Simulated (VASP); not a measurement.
A run of VASP 6.6.1 is set up as follows.

File POSCAR:

```
Si
1.0
    0.0000000000      2.7221188962      2.7221188962
    2.7221188962      0.0000000000      2.7221188962
    2.7221188962      2.7221188962      0.0000000000
Si
2
Direct
    0.0000000000      0.0000000000      0.0000000000
    0.2500000000      0.2500000000      0.2500000000
```

The input INCAR.step1:

```
SYSTEM = Si
ALGO = Normal
EDIFF = 1E-8
ENCUT = 500
GGA = CA
ISMEAR = 0
LASPH = .TRUE.
LCHARG = .FALSE.
LREAL = .FALSE.
LWAVE = .TRUE.
NELM = 80
PREC = Accurate
SIGMA = 0.01
```

Contents of INCAR.step2:

```
SYSTEM = Si
ALGO = Exact
EDIFF = 1E-8
ENCUT = 500
GGA = CA
ISMEAR = 0
ISTART = 1
LASPH = .TRUE.
LCHARG = .FALSE.
LOPTICS = .TRUE.
LREAL = .FALSE.
LWAVE = .TRUE.
NBANDS = 34
NELM = 1
PREC = Accurate
SIGMA = 0.01
```

File INCAR.step3:

```
SYSTEM = Si
ALGO = EVGW0
EDIFF = 1E-8
ENCUT = 500
ENCUTGW = 60
GGA = CA
ISMEAR = 0
ISTART = 1
LASPH = .TRUE.
LCHARG = .FALSE.
LREAL = .FALSE.
LWAVE = .FALSE.
NBANDS = 34
NBANDSGW = 12
NELMGW = 1
NOMEGA = 48
PREC = Accurate
PRECFOCK = Fast
SIGMA = 0.01
```

Contents of KPOINTS:

```
k-points
0
G
  4 4 4
  0 0 0
```

Potentials or basis: VASP PAW LDA potentials, release 64 (Si_GW).

Launch:

```bash
$ cat potpaw_LDA.64/Si_GW/POTCAR > POTCAR
$ cp INCAR.step1 INCAR
$ mpirun -np 1 vasp_std > vasp.out
$ cp INCAR.step2 INCAR
$ mpirun -np 1 vasp_std > vasp.out
$ cp INCAR.step3 INCAR
$ mpirun -np 1 vasp_std > vasp.out
```

**Question.** What does it give for the quasiparticle gap?

**Answer.** 0.93 eV.

**Question.** What does it give for the least direct quasiparticle gap?

**Answer.** 3.01 eV.

**Question.** Estimate the band gap on the k mesh, mean-field level.

**Answer.** 0.59 eV, indirect (least direct gap 2.50 eV).

Caveat: the k points lie up to 0.50 Å⁻¹ apart; screening cutoff and mesh are small and nothing is extrapolated, so the quasiparticle values aren't converged. A k mesh can miss the band edges.

Run time: the VASP run behind this (2 atoms in its input) took 34 s of wall time on one MPI rank of AMD EPYC 9R45 (Zen 5). The host was shared with other jobs.

A second look at the settings:

There is a warning in the output of the VASP run above:

```
Automatic setting of frequency mesh for GW failed. Frequency mesh
properly not suitable for determining QP energies. Consider
increasing number of kpoints.
```

The frequency grid, with NOMEGA = 48 and OMEGAMAX left to VASP, is too coarse for a Kohn–Sham gap of 0.59 eV. The warning speaks of k-points, but it appears when OMEGAMAX/NOMEGA is more than about half the Kohn–Sham gap, and a denser frequency grid ends it on the same k mesh.

The run was repeated with these lines in the INCAR, all else as before:

```
NOMEGA = 112
OMEGAMAX = 30
```

The warning no longer appears. A third run, with NOMEGA = 208, tests whether that is enough.

|  | first run | second run | third run |
| --- | --- | --- | --- |
| quasiparticle gap (eV) | 0.93 | 0.93 | 0.92 |
| least direct quasiparticle gap (eV) | 3.01 | 3.01 | 3.00 |

Here the coarse grid did little harm: the three values of the gap lie within 0.01 eV, and those of the direct gap within 0.01 eV. That could only be known by checking. The k mesh, the bands and the response cutoff are unchanged, so this says nothing about their convergence.

All runs used VASP 6.6.1, the later ones in a build with local bug fixes that don't change this comparison. The second took 26 s on one core of an Intel Xeon 6975P-C, on a shared host.
